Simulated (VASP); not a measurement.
# MgI2: vacancies and antisites compared, part 3 of 16

Aim: formation energies of the vacancies and antisites of MgI2, in the two limits of its composition. The start is a cell from a database of measured crystal structures.

VASP 6.6.1, plane waves and PAW; the level of theory is named at each step.

So far. Step 2 (The host at zero pressure): The run ended after 11 ionic steps, 0.019 eV below its first step, once forces and stress met EDIFFG = -0.02. The relaxed cell has a = 4.128, c = 7.005 Å (conventional setting).

The database entry behind the starting cell has ideal inner coordinates that were not refined, so it need not match the best structure at ambient conditions.

### Step 3. Screening in the host (continued)

Level of this step: PBEsol; plane waves and PAW (I, Mg) (VASP).

Parts of OUTCAR (step 3):

```text
  LATTYP: Found a hexagonal cell.
 ALAT       =     4.1276599915
 C/A-ratio  =     1.6971695503

The static configuration has the point symmetry D_3d.

 Found     17 irreducible k-points:

   k-points           NKPTS =     17   k-points in BZ     NKDIM =     17   number of bands    NBANDS=     14

   dimension x,y,z NGX =    24 NGY =   24 NGZ =   40
   dimension x,y,z NGXF=    48 NGYF=   48 NGZF=   80

   ENCUT  =  300.0 eV  22.05 Ry    4.70 a.u.   5.83  5.83  9.89*2*pi/ulx,y,z

   NELECT =      16.0000    total number of electrons

  Total        0.0012901      0.0012901     -0.0205751      0.0000000     -0.0000000      0.0000000
  in kB        0.0199964      0.0199964     -0.3189220      0.0000000     -0.0000000      0.0000000
  external PRESSURE =      -0.0929764 kB  Pullay stress =       0.0000000 kB

  energy-cutoff  :      300.00
  volume of cell :      103.36
      direct lattice vectors                 reciprocal lattice vectors
     4.127659991  0.000000000  0.000000000     0.242268017  0.139873505  0.000000000
    -2.063829996  3.574658411  0.000000000     0.000000000  0.279747009  0.000000000
     0.000000000  0.000000000  7.005338851     0.000000000  0.000000000  0.142748270

 POSITION                                       TOTAL-FORCE (eV/Angst)
 -----------------------------------------------------------------------------------
      2.06383      1.19155      5.33474        -0.000000      0.000000      0.010569
     -0.00000      2.38311      1.67060         0.000000      0.000000     -0.010569
      0.00000      0.00000      0.00000        -0.000000      0.000000      0.000000
 -----------------------------------------------------------------------------------
    total drift:                                0.000000     -0.000000      0.000000

 MACROSCOPIC STATIC DIELECTRIC TENSOR (including local field effects in DFT)
 ------------------------------------------------------
           4.531098     0.000000    -0.000000
           0.000000     4.531098    -0.000000
          -0.000000     0.000000     3.859096
 ------------------------------------------------------

 PIEZOELECTRIC TENSOR (including local field effects)  for field in x, y, z        (C/m^2)
          XX          YY          ZZ          XY          YZ          ZX
  --------------------------------------------------------------------------------
  x     0.00000     0.00000     0.00000     0.00000     0.00000     0.00000
  y     0.00000     0.00000     0.00000     0.00000     0.00000     0.00000
  z     0.00000     0.00000     0.00000     0.00000     0.00000     0.00000

 BORN EFFECTIVE CHARGES (including local field effects) (in |e|, cummulative output)
 ---------------------------------------------------------------------------------
 ion    1
    1    -1.24646    -0.00000    -0.00000
    2    -0.00000    -1.24646     0.00000
    3    -0.00000     0.00000    -0.75592
 ion    2
    1    -1.24646    -0.00000    -0.00000
    2    -0.00000    -1.24646     0.00000
    3    -0.00000     0.00000    -0.75592
 ion    3
    1     2.49292     0.00000     0.00000
    2     0.00000     2.49292     0.00000
    3    -0.00000    -0.00000     1.51184

 Eigenvectors and eigenvalues of the dynamical matrix
 ----------------------------------------------------

   1 f  =    8.009216 THz    50.323388 2PiTHz  267.158685 cm-1    33.123440 meV
             X         Y         Z           dx          dy          dz
      2.063830  1.191553  5.334736     0.000000    0.000000   -0.209119
     -0.000000  2.383106  1.670603     0.000000    0.000000   -0.209119
      0.000000  0.000000  0.000000    -0.000000   -0.000000    0.955269

   2 f  =    5.304194 THz    33.327235 2PiTHz  176.928872 cm-1    21.936375 meV
             X         Y         Z           dx          dy          dz
      2.063830  1.191553  5.334736    -0.176889   -0.111995   -0.000000
     -0.000000  2.383106  1.670603    -0.176889   -0.111995    0.000000
      0.000000  0.000000  0.000000     0.807012    0.510947    0.000000

   3 f  =    5.304194 THz    33.327235 2PiTHz  176.928872 cm-1    21.936375 meV
             X         Y         Z           dx          dy          dz
      2.063830  1.191553  5.334736    -0.111995    0.176889   -0.000000
     -0.000000  2.383106  1.670603    -0.111995    0.176889   -0.000000
      0.000000  0.000000  0.000000     0.510947   -0.807012   -0.000000

   4 f  =    3.149570 THz    19.789331 2PiTHz  105.058340 cm-1    13.025568 meV
             X         Y         Z           dx          dy          dz
      2.063830  1.191553  5.334736    -0.000000   -0.000000   -0.707107
     -0.000000  2.383106  1.670603     0.000000   -0.000000    0.707107
      0.000000  0.000000  0.000000    -0.000000   -0.000000    0.000000

   5 f  =    1.920537 THz    12.067087 2PiTHz   64.062205 cm-1     7.942698 meV
             X         Y         Z           dx          dy          dz
      2.063830  1.191553  5.334736     0.597441    0.378239    0.000000
     -0.000000  2.383106  1.670603    -0.597441   -0.378239   -0.000000
      0.000000  0.000000  0.000000     0.000000    0.000000    0.000000

   6 f  =    1.920537 THz    12.067087 2PiTHz   64.062205 cm-1     7.942698 meV
             X         Y         Z           dx          dy          dz
      2.063830  1.191553  5.334736     0.378239   -0.597441   -0.000000
     -0.000000  2.383106  1.670603    -0.378239    0.597441    0.000000
      0.000000  0.000000  0.000000    -0.000000    0.000000    0.000000

   7 f/i=    0.000978 THz     0.006145 2PiTHz    0.032622 cm-1     0.004045 meV
             X         Y         Z           dx          dy          dz
      2.063830  1.191553  5.334736     0.000000   -0.000000   -0.675477
     -0.000000  2.383106  1.670603     0.000000   -0.000000   -0.675477
      0.000000  0.000000  0.000000     0.000000   -0.000000   -0.295739

   8 f/i=    0.002559 THz     0.016076 2PiTHz    0.085347 cm-1     0.010582 meV
             X         Y         Z           dx          dy          dz
      2.063830  1.191553  5.334736     0.539799    0.405936   -0.000000
     -0.000000  2.383106  1.670603     0.539799    0.405936   -0.000000
      0.000000  0.000000  0.000000     0.236638    0.177954   -0.000000

   9 f/i=    0.002559 THz     0.016076 2PiTHz    0.085347 cm-1     0.010582 meV
             X         Y         Z           dx          dy          dz
      2.063830  1.191553  5.334736    -0.405936    0.539799   -0.000000
     -0.000000  2.383106  1.670603    -0.405936    0.539799   -0.000000
      0.000000  0.000000  0.000000    -0.177954    0.236638   -0.000000

 MACROSCOPIC STATIC DIELECTRIC TENSOR IONIC CONTRIBUTION
 ------------------------------------------------------
           4.257300     0.000000     0.000000
           0.000000     4.257300     0.000000
           0.000000     0.000000     0.687162
 ------------------------------------------------------

 ELASTIC MODULI CONTR FROM IONIC RELAXATION (kBar)
 Direction    XX          YY          ZZ          XY          YZ          ZX
 --------------------------------------------------------------------------------
 XX         -81.0347    -77.1716   -170.3252     -0.0000     12.5712      0.0000
 YY         -77.1716    -81.0347   -170.3252     -0.0000    -12.5712     -0.0000
 ZZ        -170.3252   -170.3252   -366.7448     -0.0000     -0.0000      0.0000
 XY          -0.0000     -0.0000     -0.0000     -1.9315     -0.0000     17.5531
 YZ          12.5712    -12.5712     -0.0000     -0.0000    -81.8180     -0.0000
 ZX           0.0000     -0.0000      0.0000     17.5531     -0.0000   -159.5146
 --------------------------------------------------------------------------------

 PIEZOELECTRIC TENSOR IONIC CONTR  for field in x, y, z        (C/m^2)
          XX          YY          ZZ          XY          YZ          ZX
  --------------------------------------------------------------------------------
  x    -0.00000    -0.00000    -0.00000     0.00000     0.00000    -0.00000
  y    -0.00000    -0.00000    -0.00000     0.00000    -0.00000    -0.00000
  z    -0.00000     0.00000     0.00000     0.00000     0.00000    -0.00000

[... 1 part as in an earlier step ...]

[... 3 further parts left out ...]
```

CONTCAR:

```
MgI2
   1.00000000000000
     4.1276599914999998    0.0000000000000000    0.0000000000000000
    -2.0638299956999999    3.5746584108000001    0.0000000000000000
     0.0000000000000000    0.0000000000000000    7.0053388514000003
  I               Mg
     2     1
Direct
     0.6666666667000030    0.3333333332999970    0.7615243118999970
     0.3333333332999970    0.6666666667000030    0.2384756881000030
     0.0000000000000000    0.0000000000000000    0.0000000000000000
```

Energies printed during the response cycles are not total energies of the cell.

Numbers from this step:

```yaml
pressure_of_the_cell: -0.009298 GPa
largest_force_of_the_cell: 0.01057 eV/Å
fermi_energy: 2.356 eV
gap_on_the_k_mesh: 3.515 eV
```

Electronic dielectric tensor with local fields:

```
4.53 0.00 0.00
0.00 4.53 0.00
0.00 0.00 3.86
```

Ionic part of the static dielectric tensor:

```
4.26 0.00 0.00
0.00 4.26 0.00
0.00 0.00 0.69
```

Born effective charge (e), principal values of the symmetric part by kind of site:

| atom | atoms with these values | low | middle | high | mean |
| --- | --- | --- | --- | --- | --- |
| I1 | 2 | -1.25 | -1.25 | -0.76 | -1.08 |
| Mg3 | 1 | 1.51 | 2.49 | 2.49 | 2.17 |

In full for I1:

```
-1.25  0.00  0.00
 0.00 -1.25  0.00
 0.00  0.00 -0.76
```

Infrared lines, with heights relative to the strongest:

| position (cm⁻¹) | lines merged | squared mode dipole, relative |
| --- | --- | --- |
| 64 | 2 | 0.0 |
| 105 | 1 | 0.0 |
| 177 | 2 | 100 |
| 267 | 1 | 18 |

The electrons screen with a mean of 4.31 and the ions add 3.07; the sum enters the correction.

Wall times in the study that this comes from, which may hold more runs than are used here (VASP), all on 8 MPI ranks of Intel Xeon Platinum 8259CL at 2.50GHz (Skylake/Cascade Lake), shared host:

| run | level | formula | atoms | charge | k-mesh | cutoff | runs | wall time |
| --- | --- | --- | --- | --- | --- | --- | --- | --- |
| cell relaxation | PBEsol | MgI2; Mg | 2 to 3 | 0 | 5×5×3 to 10×10×5 | 300 eV to 350 eV | 2 | 6.8 to 38 s each |
| DFPT phonons and dielectric response | PBEsol | MgI2 | 3 | 0 | 6×6×3 | 300 eV | 1 | 1.8 min |
| SCF or partial density | PBEsol | MgI2; Mg18I35; Mg17I37 | 53 to 54 | -1 to +1 | 1×1×1 | 300 eV | 3 | 4.4 to 28 s each |
| relaxation of atoms | PBEsol | various | 2 to 54 | -2 to +1 | 1×1×1 | 300 eV | 5 | 7 s to 3.7 min each |
| relaxation of atoms | PBEsol, spin-polarised | various | 53 to 54 | -1 to +2 | 1×1×1 | 300 eV | 6 | 65 s to 17 min each |
| partial density | PBEsol, spin-polarised | Mg18I35; Mg19I35; Mg17I37 | 53 to 54 | 0 to +2 | 1×1×1 | 300 eV | 4 | 7.8 to 10 s each |

Unfinished runs aren't counted, among them the first legs of relaxations that had to be continued: 18 min for Mg17I37 and 24 min for Mg19I35.

[end of part 3 of 16]

[Lines on the potential files, build, host, timing and source positions are cut from VASP's logs without a mark.]

[Logs are printed without paths, hosts, clocks, repeated set-up lines and the standing remarks that a program may print on its own settings, such as how far it seeks lower states.]

[Hosts, paths, dates, database ids (printed as entryN), source tags and the programs' standing remarks are cut or masked in the printed files.]

[In band tables of VASP the shares of atoms and orbitals are scaled to a sum of 1 inside the atoms' spheres.]

[Runs that stopped without an error message from VASP are left out.]
